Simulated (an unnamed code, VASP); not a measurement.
# Cross-check of Mo2N between VASP and the unnamed code, part 2 of 2

One calculation is typed for both programs; each brings its own data sets. How far apart do they land? The cell is taken from a series of runs on this material, whose earlier steps may have relaxed, scaled, displaced or heated it; both programs get it as it stands.

VASP 6.6.1 and the unnamed code.

So far: The structure; the unnamed code: zone-centre phonons, PBE.

### 3. VASP: zone-centre phonons, PBE

Level of this step: PBE, no spin polarisation; plane waves and PAW (N, Mo_sv) (VASP).

The same cell, functional, mesh and smearing now go to VASP, with its own data sets.

Lines of VASP's logs that name or quote its potential files are left out.

INCAR

```
SYSTEM = Mo2N
PREC = Accurate
ENCUT = 600
EDIFF = 1E-08
NELM = 120
ISMEAR = 1
SIGMA = 0.2
LREAL = .FALSE.
ALGO = Normal
GGA = PE
NBANDS = 22
LASPH = .TRUE.
LORBIT = 11
LWAVE = .FALSE.
LCHARG = .FALSE.
ISIF = 2
LDIPOL = .TRUE.
IDIPOL = 3
DIPOL = 0.5 0.5 0.35
LVHAR = .TRUE.
IBRION = 8
GGA_COMPAT = .FALSE.
NELMDL = -8
KPAR = 2
```

POSCAR

```
Mo2N
1.0
    2.8011454422      0.0000000000      0.0000000000
   -1.4005727211      2.4986390060      0.0000000000
    0.0000000000      0.0000000000     28.6000000000
N Mo
1 2
Direct
    0.0000000000      0.0000000000      0.3496503497
    0.3267730688      0.6535461375      0.3965947824
    0.6732269312      0.3464538625      0.3027059170
```

KPOINTS

```
Automatic mesh
0
Gamma
18 18 1
0 0 0
```

The projector-augmented-wave data sets are N and Mo_sv (PBE family, release 64).

The run is started by

```
> mpirun -np 2 vasp_std
```

Numbers of over 12 decimals in the logs are rounded to 6 here.

What it wrote:

```text
[banner, memory and clock lines left out]
running    2 mpi-ranks, on    1 nodes
 distrk:  each k-point on    1 cores,    2 groups
 distr:  one band on    1 cores,    1 groups

 POSCAR found type information on POSCAR N Mo
 POSCAR found :  2 types and       3 ions
 LDA part: xc-table for (Slater+PW92), standard interpolation
 POSCAR, INCAR and KPOINTS ok, starting setup
 FFT: planning ... GRIDC
 FFT: planning ... GRID_SOFT
 FFT: planning ... GRID
 WAVECAR not read
 entering main loop
       N       E                     dE             d eps       ncg     rms          rms(c)
DAV:   1     0.309295466253E+03    0.30930E+03   -0.19680E+04  5412   0.134E+03
DAV:   2    -0.117917552881E+02   -0.32109E+03   -0.31055E+03  5102   0.354E+02
DAV:   3    -0.310907996274E+02   -0.19299E+02   -0.18414E+02  5096   0.769E+01
DAV:   4    -0.318224783724E+02   -0.73168E+00   -0.69333E+00  4982   0.131E+01
DAV:   5    -0.318493625151E+02   -0.26884E-01   -0.26722E-01  5106   0.206E+00
DAV:   6    -0.318504316487E+02   -0.10691E-02   -0.10687E-02  5328   0.332E-01
DAV:   7    -0.318504480714E+02   -0.16423E-04   -0.16421E-04  5114   0.366E-02
DAV:   8    -0.318504484272E+02   -0.35573E-06   -0.35545E-06  5306   0.505E-03    0.294E+01
DAV:   9    -0.285331195075E+02    0.33173E+01   -0.22902E+01  4716   0.325E+01    0.842E+00
DAV:  10    -0.281747183281E+02    0.35840E+00   -0.36149E+00  4630   0.118E+01    0.667E+00
DAV:  11    -0.280295715766E+02    0.14515E+00   -0.72467E-01  4558   0.634E+00    0.523E-01
DAV:  12    -0.280273306093E+02    0.22410E-02   -0.36209E-02  4598   0.154E+00    0.246E-01
DAV:  13    -0.280266671253E+02    0.66348E-03   -0.19458E-03  5284   0.348E-01    0.830E-02
DAV:  14    -0.280264333586E+02    0.23377E-03   -0.30069E-04  4872   0.116E-01    0.376E-02
[...]
DAV:  22    -0.280266101987E+02   -0.10191E-04   -0.48185E-07  3732   0.185E-03    0.431E-04
DAV:  23    -0.280266158068E+02   -0.56081E-05   -0.23416E-07  3776   0.146E-03    0.287E-04
DAV:  24    -0.280266177360E+02   -0.19292E-05   -0.61051E-08  3566   0.709E-04    0.102E-04
DAV:  25    -0.280266186700E+02   -0.93397E-06   -0.29589E-08  3060   0.375E-04    0.417E-05
DAV:  26    -0.280266188015E+02   -0.13153E-06   -0.27672E-09  2848   0.172E-04    0.278E-05
DAV:  27    -0.280266188474E+02   -0.45940E-07   -0.49916E-10  2616   0.850E-05    0.769E-06
DAV:  28    -0.280266188628E+02   -0.15321E-07   -0.18811E-10  2608   0.514E-05    0.232E-06
DAV:  29    -0.280266188645E+02   -0.16976E-08    0.18528E-10  2242   0.243E-05
   1 F= -.28026619E+02 E0= -.28025996E+02  d E =-.186924E-02
 Linear response reoptimize wavefunctions to high precision
DAV:   1    -0.280266188654E+02   -0.92950E-09    0.23184E-10  2440   0.145E-05
DAV:   2    -0.280266188654E+02   -0.14552E-10    0.24973E-10  2194   0.607E-06
 Linear response DOF=           6
 Linear response progress:
  Degree of freedom:   1/  6
       N       E                     dE             d eps       ncg     rms          rms(c)
RMM:   1    -0.238577987925E+00   -0.23858E+00    0.46271E-02  8486   0.234E+00
RMM:   2    -0.225504056694E+00    0.13074E-01   -0.20424E-02  6342   0.596E-01    0.275E-01
RMM:   3    -0.226754307714E+00   -0.12503E-02   -0.33707E-03  6779   0.206E-01    0.146E-01
RMM:   4    -0.228370741979E+00   -0.16164E-02   -0.69826E-04  6586   0.130E-01    0.272E-02
RMM:   5    -0.228428286062E+00   -0.57544E-04   -0.63688E-05  7597   0.344E-02    0.684E-03
RMM:   6    -0.228376339188E+00    0.51947E-04   -0.53730E-06  7302   0.861E-03    0.218E-03
RMM:   7    -0.228372729749E+00    0.36094E-05   -0.52870E-07  7124   0.280E-03    0.738E-04
RMM:   8    -0.228376969238E+00   -0.42395E-05   -0.23532E-07  7856   0.112E-03    0.302E-04
RMM:   9    -0.228380310875E+00   -0.33416E-05   -0.36878E-07  7373   0.431E-04    0.662E-05
RMM:  10    -0.228379663590E+00    0.64728E-06   -0.15990E-07  7896   0.135E-04    0.195E-05
RMM:  11    -0.228379634768E+00    0.28823E-07   -0.12868E-07  7784   0.492E-05    0.744E-06
RMM:  12    -0.228379571160E+00    0.63607E-07   -0.43351E-08  7592   0.216E-05    0.339E-06
RMM:  13    -0.228379581760E+00   -0.10600E-07   -0.33905E-08  6724   0.143E-05    0.155E-06
RMM:  14    -0.228379566590E+00    0.15170E-07   -0.19798E-08  6670   0.138E-05    0.133E-06
RMM:  15    -0.228379579687E+00   -0.13097E-07   -0.19443E-08  6177   0.106E-05    0.616E-07
[...]
RMM:   5    -0.267247063129E+00   -0.18676E-02   -0.10202E-02  6531   0.406E-01    0.258E-01
RMM:   6    -0.266430778774E+00    0.81628E-03   -0.95485E-04  5663   0.185E-01    0.180E-02
RMM:   7    -0.266426259660E+00    0.45191E-05   -0.12129E-04  7132   0.461E-02    0.910E-03
RMM:   8    -0.266408475178E+00    0.17784E-04   -0.14193E-05  6868   0.113E-02    0.323E-03
RMM:   9    -0.266431381650E+00   -0.22906E-04   -0.29233E-06  6978   0.455E-03    0.199E-03
RMM:  10    -0.266446106940E+00   -0.14725E-04   -0.12292E-06  6649   0.257E-03    0.838E-04
RMM:  11    -0.266456427991E+00   -0.10321E-04   -0.15017E-06  6654   0.238E-03    0.351E-04
RMM:  12    -0.266454200173E+00    0.22278E-05   -0.67920E-07  6776   0.113E-03    0.277E-04
RMM:  13    -0.266451086172E+00    0.31140E-05   -0.44008E-07  7286   0.740E-04    0.189E-04
RMM:  14    -0.266449216986E+00    0.18692E-05   -0.29173E-07  7281   0.354E-04    0.991E-05
[...]
RMM:   3    -0.532525101726E+00    0.18254E-02   -0.10719E-02 14270   0.618E-01    0.115E-01
RMM:   4    -0.530869479976E+00    0.16556E-02   -0.18072E-03 15408   0.232E-01    0.436E-02
RMM:   5    -0.530927296717E+00   -0.57817E-04   -0.54731E-04 15082   0.990E-02    0.865E-02
RMM:   6    -0.530663116838E+00    0.26418E-03   -0.27558E-04 13850   0.643E-02    0.709E-03
RMM:   7    -0.530787061073E+00   -0.12394E-03   -0.20661E-04 14990   0.266E-02    0.314E-03
RMM:   8    -0.530832759750E+00   -0.45699E-04   -0.14479E-04 15800   0.109E-02    0.182E-03
RMM:   9    -0.530881054946E+00   -0.48295E-04   -0.93866E-05 14723   0.662E-03    0.304E-04
RMM:  10    -0.530880578041E+00    0.47690E-06   -0.54964E-05 16299   0.341E-03    0.182E-04
RMM:  11    -0.530881180691E+00   -0.60265E-06   -0.35769E-05 15794   0.204E-03    0.116E-04
RMM:  12    -0.530881899643E+00   -0.71895E-06   -0.23115E-05 15105   0.140E-03    0.327E-05
RMM:  13    -0.530881410905E+00    0.48874E-06   -0.14722E-05 15445   0.889E-04    0.567E-05
RMM:  14    -0.530881668920E+00   -0.25801E-06   -0.97224E-06 16746   0.586E-04    0.691E-05
[...]
RMM:  20    -0.530883872493E+00    0.55086E-06   -0.53337E-07 12991   0.105E-04    0.460E-06
RMM:  21    -0.530883705035E+00    0.16746E-06   -0.48988E-07 14574   0.699E-05    0.103E-05
RMM:  22    -0.530883926332E+00   -0.22130E-06   -0.38156E-07 13034   0.560E-05    0.158E-06
RMM:  23    -0.530883912504E+00    0.13829E-07   -0.22285E-07 16015   0.359E-05    0.116E-06
RMM:  24    -0.530883896323E+00    0.16181E-07   -0.15643E-07 12019   0.284E-05    0.226E-06
RMM:  25    -0.530883930956E+00   -0.34633E-07   -0.11231E-07 13942   0.255E-05    0.900E-07
RMM:  26    -0.530883951842E+00   -0.20886E-07   -0.74807E-08 14570   0.225E-05    0.122E-07
RMM:  27    -0.530883954809E+00   -0.29673E-08   -0.45507E-08  9207   0.193E-05    0.137E-07
 first order change of Fermi-energy   0.10850E-01
 force on displaced ion       2 direction 1 :  -3.131   0.019  -0.038
 Linear response progress:
  Degree of freedom:   5/  6
       N       E                     dE             d eps       ncg     rms          rms(c)
RMM:   1    -0.742315139152E+00   -0.74232E+00    0.37124E+00  4205   0.206E+01
RMM:   2    -0.540586435640E+00    0.20173E+00   -0.30325E-01  5814   0.386E+00    0.210E-01
RMM:   3    -0.539008806029E+00    0.15776E-02   -0.12159E-02  7875   0.628E-01    0.119E-01
[... 15 lines left out ...]
RMM:  19    -0.537594868178E+00    0.45594E-07   -0.19082E-07  7938   0.715E-05    0.167E-06
RMM:  20    -0.537594930701E+00   -0.62523E-07   -0.14508E-07  7748   0.570E-05    0.102E-06
RMM:  21    -0.537594925568E+00    0.51328E-08   -0.74642E-08  8291   0.421E-05    0.105E-06
 first order change of Fermi-energy   0.93089E-01
 force on displaced ion       2 direction 2 :   0.000  -2.967   0.169
 Linear response progress:
  Degree of freedom:   6/  6
       N       E                     dE             d eps       ncg     rms          rms(c)
RMM:   1    -0.117995461748E+01   -0.11800E+01    0.37391E+00  5193   0.205E+01
RMM:   2    -0.993074874985E+00    0.18688E+00   -0.58388E-01  5858   0.410E+00    0.211E+00
RMM:   3    -0.363357631506E+01   -0.26405E+01   -0.23588E+00  7955   0.601E+00    0.933E+00
RMM:   4    -0.782571249605E+00    0.28510E+01   -0.12228E+00  8372   0.465E+00    0.622E-01
RMM:   5    -0.774202661653E+00    0.83686E-02   -0.62068E-02  7973   0.107E+00    0.187E-01
RMM:   6    -0.775132235627E+00   -0.92957E-03   -0.90693E-03  8551   0.383E-01    0.617E-02
RMM:   7    -0.775518611566E+00   -0.38638E-03   -0.14001E-03  8685   0.150E-01    0.368E-02
RMM:   8    -0.775733093950E+00   -0.21448E-03   -0.56238E-04  8335   0.738E-02    0.146E-02
RMM:   9    -0.775793741520E+00   -0.60648E-04   -0.12324E-04  8132   0.371E-02    0.836E-03
RMM:  10    -0.775921307600E+00   -0.12757E-03   -0.11730E-05  7991   0.215E-02    0.479E-03
RMM:  11    -0.775952358436E+00   -0.31051E-04    0.15921E-05  8305   0.116E-02    0.170E-03
RMM:  12    -0.775993424715E+00   -0.41066E-04    0.18033E-05  7465   0.874E-03    0.107E-03
RMM:  13    -0.775997251074E+00   -0.38264E-05    0.11045E-05  7882   0.472E-03    0.583E-04
RMM:  14    -0.775987982342E+00    0.92687E-05    0.77138E-06  8420   0.314E-03    0.650E-04
[...]
RMM:  22    -0.775956900151E+00   -0.14080E-05    0.37913E-07  7789   0.141E-04    0.143E-05
RMM:  23    -0.775957916525E+00   -0.10164E-05    0.27428E-07  7677   0.104E-04    0.910E-06
RMM:  24    -0.775958150564E+00   -0.23404E-06    0.18816E-07  7822   0.716E-05    0.193E-06
RMM:  25    -0.775958258394E+00   -0.10783E-06    0.14364E-07  7611   0.505E-05    0.190E-06
RMM:  26    -0.775958225549E+00    0.32845E-07    0.12030E-07  7829   0.378E-05    0.158E-06
RMM:  27    -0.775958185689E+00    0.39860E-07    0.83768E-08  7746   0.322E-05    0.772E-07
RMM:  28    -0.775958169772E+00    0.15916E-07    0.78110E-08  8149   0.279E-05    0.244E-07
RMM:  29    -0.775958171499E+00   -0.17264E-08    0.52639E-08  4596   0.240E-05    0.368E-07
 first order change of Fermi-energy  -0.40768E+00
 force on displaced ion       2 direction 3 :   0.000   0.180 -42.610
 Linear response finished
```

Parts of OUTCAR (step 3):

```text
ion  position               nearest neighbor table
   1  0.000  0.000  0.350-   2 2.11   3 2.11   3 2.12   2 2.12   2 2.12   3 2.12
   2  0.327  0.654  0.397-   1 2.11   1 2.12   1 2.12   3 3.12   3 3.12   3 3.19
   3  0.673  0.346  0.303-   1 2.11   1 2.12   1 2.12   2 3.12   2 3.12   2 3.19

  LATTYP: Found a base centered orthorhombic cell.
 ALAT       =     2.8011454422
 B/A-ratio  =     1.7840123318
 C/A-ratio  =    10.2101088966

 Subroutine GETGRP returns: Found  4 space group operations
 (whereof  2 operations were pure point group operations)

The static configuration has the point symmetry C_1h.
 The point group associated with its full space group is C_2h.

 Found     91 irreducible k-points:

   k-points           NKPTS =     91   k-points in BZ     NKDIM =     91   number of bands    NBANDS=     22

   dimension x,y,z NGX =    24 NGY =   24 NGZ =  240
   dimension x,y,z NGXF=    48 NGYF=   48 NGZF=  480

   ENCUT  =  600.0 eV  44.10 Ry    6.64 a.u.   5.59  5.72 57.12*2*pi/ulx,y,z

   NELECT =      33.0000    total number of electrons

 k-points in reciprocal lattice and weights: Automatic mesh
   0.00000000  0.00000000  0.00000000       0.003
   0.05555556  0.00000000  0.00000000       0.012
   0.11111111  0.00000000  0.00000000       0.012
   0.16666667  0.00000000  0.00000000       0.012
   0.22222222  0.00000000  0.00000000       0.012
   0.27777778  0.00000000  0.00000000       0.012
   0.33333333  0.00000000  0.00000000       0.012
   0.38888889  0.00000000  0.00000000       0.012
   0.44444444  0.00000000  0.00000000       0.012
[...]
0.11111111  0.44444444  0.00000000       0.006
   0.00000000  0.50000000  0.00000000       0.003

 dipolmoment           0.000000      0.000000      0.000000 electrons x Angstroem

 average (electrostatic) potential at core
       1 -72.5019       2 -83.9720       3 -83.9720

  Total       -0.4866052     -0.6344380      0.0584183      0.0000000      0.0007681      0.0000000
  in kB       -3.8947726     -5.0780220      0.4675780      0.0000000      0.0061482      0.0000000
  external PRESSURE =      -2.8350722 kB  Pullay stress =       0.0000000 kB

  energy-cutoff  :      600.00
  volume of cell :      200.17
      direct lattice vectors                 reciprocal lattice vectors
     2.801145442  0.000000000  0.000000000     0.356996815  0.200108939  0.000000000
    -1.400572721  2.498639006  0.000000000     0.000000000  0.400217878  0.000000000
     0.000000000  0.000000000 28.600000000     0.000000000  0.000000000  0.034965035

 POSITION                                       TOTAL-FORCE (eV/Angst)
 -----------------------------------------------------------------------------------
      0.00000      0.00000     10.00000         0.000000      0.000000      0.000000
      0.00000      1.63298     11.34261         0.000000      0.000414      0.044977
      1.40057      0.86566      8.65739        -0.000000     -0.000414     -0.044977
 -----------------------------------------------------------------------------------
    total drift:                               -0.000000      0.000001      0.000016

 Eigenvectors and eigenvalues of the dynamical matrix
 ----------------------------------------------------

   1 f  =   20.162504 THz   126.684752 2PiTHz  672.548756 cm-1    83.385381 meV
             X         Y         Z           dx          dy          dz
      0.000000  0.000000 10.000000     0.000000    0.006489   -0.559146
      0.000000  1.632976 11.342611     0.000000   -0.001139    0.586222
      1.400573  0.865663  8.657389    -0.000000   -0.001139    0.586222

   2 f  =    8.195221 THz    51.492094 2PiTHz  273.363160 cm-1    33.892697 meV
             X         Y         Z           dx          dy          dz
      0.000000  0.000000 10.000000     0.000000    0.965221    0.000030
      0.000000  1.632976 11.342611     0.000000   -0.184776   -0.005687
      1.400573  0.865663  8.657389    -0.000000   -0.184776   -0.005687

   3 f  =    5.741869 THz    36.077229 2PiTHz  191.528147 cm-1    23.746453 meV
             X         Y         Z           dx          dy          dz
      0.000000  0.000000 10.000000     0.000000   -0.000000    0.000000
      0.000000  1.632976 11.342611     0.000000   -0.020783    0.706801
      1.400573  0.865663  8.657389    -0.000000    0.020783   -0.706801

   4 f  =    3.917679 THz    24.615503 2PiTHz  130.679704 cm-1    16.202211 meV
             X         Y         Z           dx          dy          dz
      0.000000  0.000000 10.000000     0.965089    0.000000   -0.000000
      0.000000  1.632976 11.342611    -0.185206   -0.000000   -0.000000
      1.400573  0.865663  8.657389    -0.185206    0.000000    0.000000

   5 f  =    3.860033 THz    24.253303 2PiTHz  128.756846 cm-1    15.963807 meV
             X         Y         Z           dx          dy          dz
      0.000000  0.000000 10.000000     0.000000   -0.000000    0.000000
      0.000000  1.632976 11.342611     0.707107   -0.000000   -0.000000
      1.400573  0.865663  8.657389    -0.707107    0.000000    0.000000

   6 f  =    3.242102 THz    20.370730 2PiTHz  108.144893 cm-1    13.408252 meV
             X         Y         Z           dx          dy          dz
      0.000000  0.000000 10.000000    -0.000000    0.000000   -0.000000
      0.000000  1.632976 11.342611    -0.000000   -0.706801   -0.020783
      1.400573  0.865663  8.657389     0.000000    0.706801    0.020783

   7 f/i=    0.004591 THz     0.028846 2PiTHz    0.153139 cm-1     0.018987 meV
             X         Y         Z           dx          dy          dz
      0.000000  0.000000 10.000000    -0.000000    0.261319   -0.000055
      0.000000  1.632976 11.342611    -0.000000    0.682537   -0.000146
      1.400573  0.865663  8.657389    -0.000000    0.682537   -0.000146

   8 f/i=    0.004639 THz     0.029147 2PiTHz    0.154734 cm-1     0.019185 meV
             X         Y         Z           dx          dy          dz
      0.000000  0.000000 10.000000    -0.261921   -0.000000    0.000000
      0.000000  1.632976 11.342611    -0.682421   -0.000000    0.000000
      1.400573  0.865663  8.657389    -0.682421   -0.000000    0.000000

   9 f/i=   17.457220 THz   109.686950 2PiTHz  582.310187 cm-1    72.197229 meV
             X         Y         Z           dx          dy          dz
      0.000000  0.000000 10.000000     0.000000    0.004358    0.829069
      0.000000  1.632976 11.342611     0.000000   -0.000716    0.395363
      1.400573  0.865663  8.657389     0.000000   -0.000716    0.395363

 ELASTIC MODULI CONTR FROM IONIC RELAXATION (kBar)
 Direction    XX          YY          ZZ          XY          YZ          ZX
 --------------------------------------------------------------------------------
 XX        -373.9867   -196.3309   -294.7003     -0.0000     56.7550      0.0000
 YY        -196.3309   -446.0485   -313.2713     -0.0000    -54.2749      0.0000
 ZZ        -294.7003   -313.2713   -305.5280     -0.0000      5.8567      0.0000
 XY          -0.0000     -0.0000     -0.0000    -20.0876     -0.0000     48.9560
 YZ          56.7550    -54.2749      5.8567     -0.0000    -29.2195      0.0000
 ZX           0.0000      0.0000      0.0000     48.9560      0.0000   -119.3123
 --------------------------------------------------------------------------------

 vacuum level on the upper side and lower side of the slab         3.284         3.284
```

This run has no spin polarisation, so a moment on Mo, if there is one, isn't seen. Its electron count is odd, so without a moment it is a metal by construction. Energies printed during the response cycles are not total energies of the cell.

### 4. Comparison

Known differences besides the potentials themselves: the unnamed code cuts the interaction across the vacuum, VASP repeats the sheet with a dipole correction (LDIPOL); the cutoff is 420 eV in the unnamed code and 600 eV in VASP. Total energies have different zeros and are not compared.

The two programs side by side:

```csv
quantity,unnamed code,VASP,difference
frequency 1 of the sorted lists (cm⁻¹),0.0,-582.3,+582.3
```

That frequency is where the two lists differ most. Here are all the zone-centre modes by rising frequency (cm⁻¹; imaginary ones negative). Three are rigid translations and should lie at zero:

```csv
program,modes
unnamed code,"0.0, 0.0, 0.0, 108.0, 127.4, 128.8, 190.9, 272.2, 609.2"
VASP,"-582.3, -0.2, -0.2, 108.1, 128.8, 130.7, 191.5, 273.4, 672.5"
```

Not compared: the zone-centre modes one by one (VASP has an acoustic mode far from zero). Where the cell holds vacuum, a pressure given here is an average over it and none of the material.

### 5. Results

* difference in frequency 1 of the sorted lists (zone-centre phonons, PBE): 582 cm⁻¹

What this shows: The difference in frequency 1 of the sorted lists is 582 cm⁻¹ (zone-centre phonons, PBE). What causes the difference of the zone-centre phonons, PBE pair stays open here. Such differences can come from data sets, numerical settings and the points named under the comparisons, not from the functional's error against experiment.

### A fault in the set-up: the dipole correction in a response run

The input of VASP's phonon run in step 3 combines linear response (IBRION = 8) with the dipole correction (LDIPOL). VASP doesn't warn of that, but in this version the combination can spoil the modes that move atoms along the normal. The modes show it: a free slab can be moved in any direction at no cost, so three of them must be zero, yet only two lie within 10 cm⁻¹ of zero.

The rerun leaves the dipole correction out. Changes to INCAR:

```diff
-LDIPOL = .TRUE.
-IDIPOL = 3
-DIPOL = 0.5 0.5 0.35
-LVHAR = .TRUE.
-KPAR = 2
+KPAR = 16
```

KPAR shares the k points among the ranks. The runs of the test:

| run | LDIPOL |
| --- | --- |
| first run | on |
| rerun | off |
| finite displacements | on |

The modes in cm⁻¹, with imaginary ones negative and each column sorted, so that a row need not be the same vibration throughout:

| no. | first run | rerun | finite displacements | unnamed code, unchanged |
| --- | --- | --- | --- | --- |
| 1 | -582.3 | -0.5 | -0.2 | 0.0 |
| 2 | -0.2 | -0.2 | 0.0 | 0.0 |
| 3 | -0.2 | -0.1 | 0.0 | 0.0 |
| 4 | 108.1 | 108.1 | 108.1 | 108.0 |
| 5 | 128.8 | 128.8 | 128.8 | 127.4 |
| 6 | 130.7 | 130.7 | 128.8 | 128.8 |
| 7 | 191.5 | 191.6 | 191.7 | 190.9 |
| 8 | 273.4 | 273.3 | 271.9 | 272.2 |
| 9 | 672.5 | 610.6 | 610.6 | 609.2 |

Finite displacements (IBRION = 6) are an independent check, and do work with the dipole correction. Row by row, the rerun and that check differ by at most 1.9 cm⁻¹. The first run was on 2 MPI ranks of AMD EPYC 7R43 (Zen 3), shared host. The new runs used another build of VASP 6.6.1, on 16 MPI ranks of AMD EPYC (Zen 3) in a virtual machine, shared host.

Row by row, the first run and the rerun differ most at no. 1 (-582.3 against -0.5 cm⁻¹) and no. 9 (672.5 against 610.6 cm⁻¹). Row by row, the rerun and the unnamed code differ by at most 2.0 cm⁻¹. These values supersede the first ones. Other numbers and conclusions above still rest on the first settings, and may be off too.

[Lines on the potential files, build, host, timing and source positions are cut from VASP's logs without a mark.]

[Logs are printed without paths, hosts, clocks, repeated set-up lines and the standing remarks that a program may print on its own settings, such as how far it seeks lower states.]

[Hosts, paths, dates, database ids (printed as entryN), source tags and the programs' standing remarks are cut or masked in the printed files.]

[VASP runs that did not converge can be left out without a line of their own.]
